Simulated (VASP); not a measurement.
# Si (I4_1/amd) in VASP: G0W0 quasiparticle levels with PBEsol

Aim: the G0W0 quasiparticle levels of Si with PBEsol.

Program: VASP 6.6.1. These are calculated values, not measurements. Logs are shortened: lines on timing, memory, paths and dates and some standing lists are left out, and cuts for length are marked.

### 1 The cell of the first run

It takes space group I4_1/amd (No. 141, tetragonal). Conventional cell: a = 3.826 Å, b = 3.826 Å, c = 5.515 Å, α = 90.00°, β = 90.00°, γ = 90.00°. Si (site symmetry -4m2) has 4 Si at 2.36 Å within 3.1 Å.

### 2 G0W0 quasiparticle levels, PBEsol

File POSCAR:

```
Si
1.0
    0.0000000000      2.7055485941      2.7575828868
    2.7055485941      0.0000000000      2.7575828868
    2.7055485941      2.7055485941      0.0000000000
Si
2
Direct
    0.0000000000      0.0000000000      0.0000000000
    0.2500000000      0.2500000000      0.2500000000
```

File INCAR.step1:

```
  ALGO = Normal
  EDIFF = 1E-8
  ENCUT = 500
  GGA = PS
  ISMEAR = 0
  LASPH = T
  LCHARG = F
  LREAL = F
  LWAVE = T
  NELM = 80
  PREC = Accurate
  SIGMA = 0.01
```

File INCAR.step2:

```
  ALGO = Exact
  EDIFF = 1E-8
  ENCUT = 500
  GGA = PS
  ISMEAR = 0
  ISTART = 1
  LASPH = T
  LCHARG = F
  LOPTICS = T
  LREAL = F
  LWAVE = T
  NBANDS = 95
  NELM = 1
  PREC = Accurate
  SIGMA = 0.01
```

File INCAR.step3:

```
  ALGO = EVGW0
  EDIFF = 1E-8
  ENCUT = 500
  ENCUTGW = 100.0
  GGA = PS
  ISMEAR = 0
  ISTART = 1
  LASPH = T
  LCHARG = F
  LREAL = F
  LWAVE = F
  NBANDS = 95
  NBANDSGW = 12
  NELMGW = 1
  NOMEGA = 48
  PREC = Accurate
  PRECFOCK = Fast
  SIGMA = 0.01
```

File KPOINTS:

```
k-points
0
Gamma
  4 4 4
```

Potentials or basis: VASP PAW PBE potentials, release 64 (Si_GW).

On the command line:

```
$ cat potpaw_PBE.64/Si_GW/POTCAR > POTCAR
$ cp INCAR.step1 INCAR
$ mpirun -np 1 vasp_std > vasp.out
$ cp INCAR.step2 INCAR
$ mpirun -np 1 vasp_std > vasp.out
$ cp INCAR.step3 INCAR
$ mpirun -np 1 vasp_std > vasp.out
```

OUTCAR:

```text
EDIFF = 1E-8
   ENCUT = 500
   ENCUTGW = 100.0
   GGA = PS
   ISMEAR = 0
   ISTART = 1
   LASPH = T
   LREAL = F
   NELMGW = 1
   PREC = Accurate
   PRECFOCK = Fast

 ion  position               nearest neighbor table
   1  0.000  0.000  0.000-   2 2.36   2 2.36   2 2.36   2 2.36
   2  0.250  0.250  0.250-   1 2.36   1 2.36   1 2.36   1 2.36

  LATTYP: Found a body centered tetragonal cell.
 ALAT       =     3.8262235154
 C/A-ratio  =     1.4414123355

  Lattice vectors:

 A1 = (  -2.7055485941,   0.0000000000,   2.7575828868)
 A2 = (   2.7055485941,   0.0000000000,   2.7575828868)
 A3 = (   0.0000000000,   2.7055485941,  -2.7575828868)

Analysis of symmetry for initial positions (statically):
=====================================================================
 Subroutine PRICEL returns:
 Original cell was already a primitive cell.

 Routine SETGRP: Setting up the symmetry group for a
 body centered tetragonal supercell.

 Subroutine GETGRP returns: Found 16 space group operations
 (whereof  8 operations were pure point group operations)
 out of a pool of 16 trial point group operations.

The static configuration has the point symmetry D_2d.
 The point group associated with its full space group is D_4h.

Analysis of symmetry for dynamics (positions and initial velocities):
=====================================================================
 Subroutine PRICEL returns:
 Original cell was already a primitive cell.

 Routine SETGRP: Setting up the symmetry group for a
 body centered tetragonal supercell.

 Subroutine GETGRP returns: Found 16 space group operations
 (whereof  8 operations were pure point group operations)
 out of a pool of 16 trial point group operations.

The dynamic configuration has the point symmetry D_2d.
 The point group associated with its full space group is D_4h.

 Subroutine INISYM returns: Found 16 space group operations
 (whereof  8 operations are pure point group operations),
 and found     1 'primitive' translations

----------------------------------------------------------------------------------------

                                     Primitive cell

  volume of cell :      40.3710

  direct lattice vectors                    reciprocal lattice vectors
     0.000000000  2.705548594  2.757582887    -0.184805404  0.184805404  0.181318213
     2.705548594  0.000000000  2.757582887     0.184805404 -0.184805404  0.181318213
     2.705548594  2.705548594  0.000000000     0.184805404  0.184805404 -0.181318213

  length of vectors
     3.863192536  3.863192536  3.826223515     0.318091761  0.318091761  0.318091761

  position of ions in fractional coordinates (direct lattice)
     0.000000000  0.000000000  0.000000000
     0.250000000  0.250000000  0.250000000

  ion indices of the primitive-cell ions
   primitive index   ion index
                 1           1
                 2           2

----------------------------------------------------------------------------------------

 KPOINTS: k-points

Automatic generation of k-mesh.
 Grid dimensions read from file:
 generate k-points for:    4    4    4

 Generating k-lattice:

  Cartesian coordinates                     Fractional coordinates (reciprocal lattice)
    -0.046201351  0.046201351  0.045329553     0.250000000  0.000000000  0.000000000
     0.046201351 -0.046201351  0.045329553     0.000000000  0.250000000  0.000000000
     0.046201351  0.046201351 -0.045329553    -0.000000000 -0.000000000  0.250000000

  Length of vectors
     0.079522940  0.079522940  0.079522940

  Shift w.r.t. Gamma in fractional coordinates (k-lattice)
     0.000000000  0.000000000  0.000000000

 Subroutine IBZKPT returns following result:
 ===========================================

 Found     13 irreducible k-points:

 Following reciprocal coordinates:
            Coordinates               Weight
  0.000000  0.000000  0.000000      1.000000
  0.250000  0.000000  0.000000      8.000000
  0.500000  0.000000  0.000000      4.000000
  0.250000  0.250000  0.000000      2.000000
  0.500000  0.250000  0.000000      8.000000
 -0.250000  0.250000  0.000000      4.000000
  0.500000  0.500000  0.000000      1.000000
  0.250000  0.000000  0.250000      4.000000
  0.500000  0.000000  0.250000     16.000000
 -0.250000  0.000000  0.250000      8.000000
 -0.250000  0.500000  0.250000      4.000000
  0.500000  0.000000  0.500000      2.000000
 -0.250000  0.250000  0.500000      2.000000
   k-points           NKPTS =     13   k-points in BZ     NKDIM =     64   number of bands    NBANDS=     95
   number of dos      NEDOS =    301   number of ions     NIONS =      2
   total plane-waves  NPLWV =  21952
   dimension x,y,z NGX =    28 NGY =   28 NGZ =   28
   dimension x,y,z NGXF=    56 NGYF=   56 NGZF=   56
   ions per type =               2
   NGX,Y,Z   is equivalent  to a cutoff of  12.05, 12.05, 12.17 a.u.
   NGXF,Y,Z  is equivalent  to a cutoff of  24.10, 24.10, 24.33 a.u.
 SYSTEM =  unknown system
   PREC   = accura    normal or accurate (medium, high low for compatibility)
   ISTART =      1    job   : 0-new  1-cont  2-samecut
   ICHARG =      0    charge: 1-file 2-atom 10-const
   ISPIN  =      1    spin polarized calculation?
   LNONCOLLINEAR =      F non collinear calculations
   LSORBIT =      F    spin-orbit coupling
   LASPH  =      T    aspherical Exc in radial PAW
   ENCUT  =  500.0 eV  36.75 Ry    6.06 a.u.   7.04  7.04  6.98*2*pi/ulx,y,z
   NELM   =     60;   NELMIN=  2; NELMDL=  0     # of ELM steps
   EDIFF  = 0.1E-07   stopping-criterion for ELM
   LREAL  =      F    real-space projection
   EDIFFG = 0.1E-06   stopping-criterion for IOM
   NSW    =      0    number of steps for IOM
   IBRION =     -1    ionic relax: 0-MD 1-quasi-New 2-CG
   NFREE  =      0    steps in history (QN), initial steepest desc. (CG)
   ISIF   =      0    stress and relaxation
   ISYM   =      3    0-nonsym 1-usesym 2-fastsym
   POTIM  = 0.5000    time-step for ionic-motion
   TEBEG  =    0.0;   TEEND  =   0.0 temperature during run
   PSTRESS=    0.0 pullay stress
   NELECT =       8.0000    total number of electrons
   NUPDOWN=      -1.0000    fix difference up-down
   EMIN   =  10.00;   EMAX   =-10.00  energy-range for DOS
   EFERMI =   0.00;   METHOD = LEGACY
   ISMEAR =     0;   SIGMA  =   0.01  broadening in eV -4-tet -1-fermi 0-gaus
   EFERMI_NEDOS =   21; number of points for ismear=-14 and -15
   IALGO  =     38    algorithm
   IMIX   =      4    mixing-type and parameters
     AMIX     =   0.40;   BMIX     =  1.00
     AMIX_MAG =   1.60;   BMIX_MAG =  1.00
  volume/ion in A,a.u.               =      20.19       136.22
  Fermi-wavevector in a.u.,A,eV,Ry     =   0.954440  1.803629 12.394292  0.910955
  Thomas-Fermi vector in A             =   2.083186
   LORBIT       =      0    0 simple, 1 ext, 2 COOP (PROOUT), +10 PAW based schemes
   GGA     = PS    functional components
   LHFCALC =     T    Hartree Fock is set to
   PRECFOCK=fast      Normal, Fast or Accurate (Low or Medium for compatibility)
   ENCUT4O =  -1.0   cutoff for four orbital integrals eV
   NKREDX  =     1    reduce k-point grid by
   NKREDY  =     1    reduce k-point grid by
   NKREDZ  =     1    reduce k-point grid by
   AEXX    =    1.0000 exact exchange contribution
   HFSCREEN=    0.0000 screening length (either q_TF or 0.3 A-1)
   HFSCREENC=   0.0000 screening length for correlation (either q_TF or 0.3 A-1)
   ENCUTFOCK=  -1.0 apply spherical cutoff to Coloumb kernel
   IVDW    =     0    specifies the selected vdW correction
   LEPSILON=     F    determine dielectric tensor
   LRPA    =     F    only Hartree local field effects (RPA)
   LRPAFORCE           =     F    calculate RPA forces
   ENCUTGW             = 100.0    cutoff for response function in eV
   ENCUTGWSOFT         =  80.0    soft cutoff for Coulomb kernel in GW response function in eV
   ENCUTLF             =  -1.0    cutoff for local field effects
   NELMGW              =     1    number of iterations in solving QP/BSE equation
   NELMHF              =     1    number of iterations in the inner HF iteration
   NKREDLFX            =     1    NKREDLFY  =   1   NKREDLFZ  =   1
 non-spin polarized calculation
 Gauss-broadening in eV      SIGMA  =   0.01
  energy-cutoff  :      500.00
  volume of cell :       40.37
 maximum number of plane-waves:      1040
  NGX = 16; NGY = 16; NGZ = 16
   NGX = 15   NGY = 15   NGZ = 13
 maximum number of plane-waves:       100
 NGX is ok and might be reduce to    14

 QP shifts <psi_nk| G(iteration)W_0 |psi_nk>: iteration 1
 for sc-GW calculations column KS-energies equals QP-energies in previous step
 and V_xc(KS)=  KS-energies - (<T + V_ion + V_H > + <T+V_H+V_ion>^1  + <V_x>^1)

 k-point   1 :       0.0000    0.0000    0.0000
  band No.  KS-energies  QP-energies   sigma(KS)   V_xc(KS)     V^pw_x(r,r')   Z            occupation Imag(sigma)

      1      -6.5567      -6.9668     -11.0578     -10.4539     -17.4333       0.6790       2.0000       1.2280
      2       5.2972       4.9090     -11.9132     -11.3985     -12.9992       0.7542       2.0000       0.1064
      3       5.4334       5.0467     -11.8783     -11.3669     -12.9358       0.7559       2.0000       0.1030
      4       5.4334       5.0467     -11.8783     -11.3669     -12.9358       0.7559       2.0000       0.1030
      5       7.8640       8.0882      -9.8425     -10.1407      -5.5774       0.7518       0.0000      -0.0638
      6       7.8640       8.0882      -9.8425     -10.1407      -5.5774       0.7518       0.0000      -0.0638
      7       7.9312       8.1544      -9.8338     -10.1310      -5.5556       0.7510       0.0000      -0.0639
      8       8.6063       8.9645     -10.5869     -11.0686      -5.8489       0.7437       0.0000      -0.0624
      9      12.8735      13.1730      -9.6143     -10.0151      -4.2063       0.7472       0.0000      -0.2069
     10      13.0499      13.0828      -7.9827      -8.0253      -2.6231       0.7711       0.0000      -0.2918
     11      13.2247      13.5243      -9.6471     -10.0456      -4.1488       0.7516       0.0000      -0.2312
     12      16.0765      16.0906      -8.4317      -8.4503      -2.2562       0.7536       0.0000      -0.5589

 k-point   2 :       0.2500    0.0000    0.0000
  band No.  KS-energies  QP-energies   sigma(KS)   V_xc(KS)     V^pw_x(r,r')   Z            occupation Imag(sigma)
[... 177 lines left out ...]
      1      -2.2283      -2.6360     -11.5594     -10.9738     -16.0174       0.6962       2.0000       0.5500
      2      -2.2283      -2.6360     -11.5594     -10.9738     -16.0174       0.6962       2.0000       0.5500
      3       1.5051       1.0385     -10.6961     -10.0586     -12.8541       0.7319       2.0000       0.1505
      4       1.5051       1.0385     -10.6961     -10.0586     -12.8541       0.7319       2.0000       0.1505
      5       9.4027       9.5418      -9.4611      -9.6453      -4.9041       0.7552       0.0000      -0.0960
      6       9.4027       9.5418      -9.4611      -9.6453      -4.9041       0.7552       0.0000      -0.0960
      7      10.1154      10.3684      -9.7972     -10.1370      -4.6940       0.7444       0.0000      -0.1411
      8      10.1154      10.3684      -9.7972     -10.1370      -4.6940       0.7444       0.0000      -0.1411
      9      16.0967      16.3593     -10.3832     -10.7441      -3.8393       0.7276       0.0000      -0.5385
     10      16.0967      16.3593     -10.3832     -10.7441      -3.8393       0.7276       0.0000      -0.5385
     11      18.5238      18.7911     -10.1337     -10.4986      -3.3596       0.7325       0.0000      -0.7448
     12      18.5238      18.7911     -10.1337     -10.4986      -3.3596       0.7325       0.0000      -0.7448
```

It took 99 s on 1 thread of AMD EPYC 9R45 (Zen 5), shared host; peak memory 0.43 GiB.

What came out:

```
Quasiparticle gap                                   : 0.99 eV
Least direct quasiparticle gap                      : 3.04 eV
Band gap of the starting levels on the mesh         : 0.49 eV
Least direct gap of the starting levels on the mesh : 2.43 eV
```

Caveat: the k points lie up to 0.50 Å⁻¹ apart; screening cutoff and mesh are small and nothing is extrapolated, so the quasiparticle values aren't converged.

A second look at the settings:

The output of the VASP run above holds a warning:

```
Automatic setting of frequency mesh for GW failed. Frequency mesh
properly not suitable for determining QP energies. Consider
increasing number of kpoints.
```

The frequency grid, with NOMEGA = 48 and OMEGAMAX left to VASP, is too coarse for a Kohn–Sham gap of 0.49 eV. The warning speaks of k-points, but it appears when OMEGAMAX/NOMEGA is more than about half the Kohn–Sham gap, and a denser frequency grid ends it on the same k mesh.

So the calculation was run again with these lines in the INCAR, all else as before:

```
NOMEGA = 144
OMEGAMAX = 30
```

The warning no longer appears. A third run, with NOMEGA = 240, tests whether that is enough.

|  | first run | second run | third run |
| --- | --- | --- | --- |
| quasiparticle gap (eV) | 0.99 | 1.00 | 0.99 |
| least direct quasiparticle gap (eV) | 3.04 | 3.04 | 3.03 |

Here the coarse grid did little harm: the three values of the gap lie within 0.01 eV, and those of the direct gap within 0.01 eV. That could only be known by checking. The k mesh, the bands and the response cutoff are unchanged, so this says nothing about their convergence.

All runs used VASP 6.6.1, the later ones in a build with local bug fixes that don't change this comparison. The second took 80 s on one core of an Intel Xeon 6975P-C, on a shared host.
